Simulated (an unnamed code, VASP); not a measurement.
# Hf2F3: VASP beside the unnamed code

The input INCAR:

```
SYSTEM = Hf2F3
PREC = Accurate
ENCUT = 600
EDIFF = 1E-6
ISMEAR = 0
SIGMA = 0.1
LREAL = .False.
LASPH = .True.
NELM = 60
ALGO = Normal
ISIF = 3
LWAVE = .False.
LCHARG = .False.
GGA = PE
IBRION = 2
NSW = 90
EDIFFG = -0.04
```

Contents of KPOINTS:

```
regular mesh
0
Gamma
  4 4 4
  0 0 0
```

Contents of POSCAR:

```
Hf2F3
1.0
    4.4618455700      0.0000000000      0.0000000000
    0.0000000000      4.4618455700      0.0000000000
    0.0000000000      0.0000000000      4.4618455700
Hf F
2 3
Direct
    0.5000000000      0.5000000000      0.5000000000
    0.0000000000      0.0000000000      0.0000000000
    0.0000000000      0.5000000000      0.5000000000
    0.5000000000      0.0000000000      0.5000000000
    0.5000000000      0.5000000000      0.0000000000
```

Input for the unnamed code:

```yaml
crystal:
  lattice:
    - [4.46184557, 0.0, 0.0]
    - [0.0, 4.46184557, 0.0]
    - [0.0, 0.0, 4.46184557]
  atoms:
    - { symbol: Hf, position: [0.5, 0.5, 0.5] }
    - { symbol: Hf, position: [0.0, 0.0, 0.0] }
    - { symbol: F, position: [0.0, 0.5, 0.5] }
    - { symbol: F, position: [0.5, 0.0, 0.5] }
    - { symbol: F, position: [0.5, 0.5, 0.0] }
basis:
  ecutwfc: 420
kpoints:
  mp_grid: { grid: [4, 4, 4] }
hamiltonian:
  xc: pbe
scf:
  occupations: { method: gaussian, width: 0.1 }
  lower_state_search: "off"
output:
  forces: true
  stress: true
  eigenvalues: true
relax:
  adjacent_minimum: "off"
  f_tol: 0.04
  max_steps: 70
  cell: { stress_tol: 0.4 }
```

Alike in both runs: task relaxation of cell and atoms; functional PBE; k mesh 4 × 4 × 4; occupations gaussian, width 0.1 eV; no spin polarisation.

```csv
,VASP,unnamed code
version,VASP 6.6.1,unnamed code
potentials or method,"VASP PAW PBE potentials, release 64 (Hf_pv, F), cutoff 600 eV","scalar-relativistic, plane waves, PAW"
valence electrons in the cell,41,73
```

VASP gave:

| Item | Value |
| --- | --- |
| gap on the k mesh at the Fermi level, each at its own relaxed structure (eV) | none |
| relaxed volume (Å³/atom) | 16.40 |
| relaxed cell length with the largest relative difference (Å) | 4.345 |

Task: Which values does the unnamed code return?

Result: gap on the k mesh at the Fermi level, each at its own relaxed structure (eV): none; relaxed volume (Å³/atom): 16.81; relaxed cell length with the largest relative difference (Å): 4.380.

A gap of «none» marks a metal or a gap that the smearing closes. VASP's potentials hold 41 valence electrons a cell and the unnamed code's 73, so a difference there can come from the potentials and not from the codes.

Spin-orbit coupling is off throughout. Noted on VASP's run: too few bands were computed for a metal, which may touch its energy and stress.

How long it took:

- unnamed code: 8.9 s of wall time on 1 thread of an Arm Neoverse V2, started by `dft run input.yaml --threads 1 --pin off --max-ram 2048MiB --backend cpu --events-out ev --progress --plain --runs-dir out`.

Each time is that of a single run on a host shared with other jobs, which can slow it. The unnamed code's time covers its whole relaxation, of 4 steps. The unnamed code was a development build.

Refining the calculation:

The output of the VASP run above holds a warning:

```
Your highest band is occupied at some k-points! Unless you are
performing a calculation for an insulator or semiconductor, without
unoccupied bands, you have included TOO FEW BANDS!! Please increase
the parameter NBANDS in file INCAR to ensure that the highest band
is unoccupied at all k-points. It is always recommended to include
a few unoccupied bands to accelerate the convergence of
molecular-dynamics runs (even for insulators or semiconductors),
since the presence of unoccupied bands improves wavefunction
prediction and helps to suppress 'band-crossings'.
```

With 24 bands the highest one wasn't always empty. A run without an empty band can't tell whether further states should be occupied, and if they should, its results are off.

The run was repeated with this line in the INCAR, all else as before:

```
NBANDS = 34
```

The warning no longer appears.

|  | first run | second run |
| --- | --- | --- |
| relaxed volume per atom (Å³) | 16.40 | 16.40 |
| relaxed length of the first cell vector (Å) | 4.345 | 4.345 |

Here the values hardly move, which could only be known by checking.

Both runs used VASP 6.6.1, the later one in a build with local bug fixes.
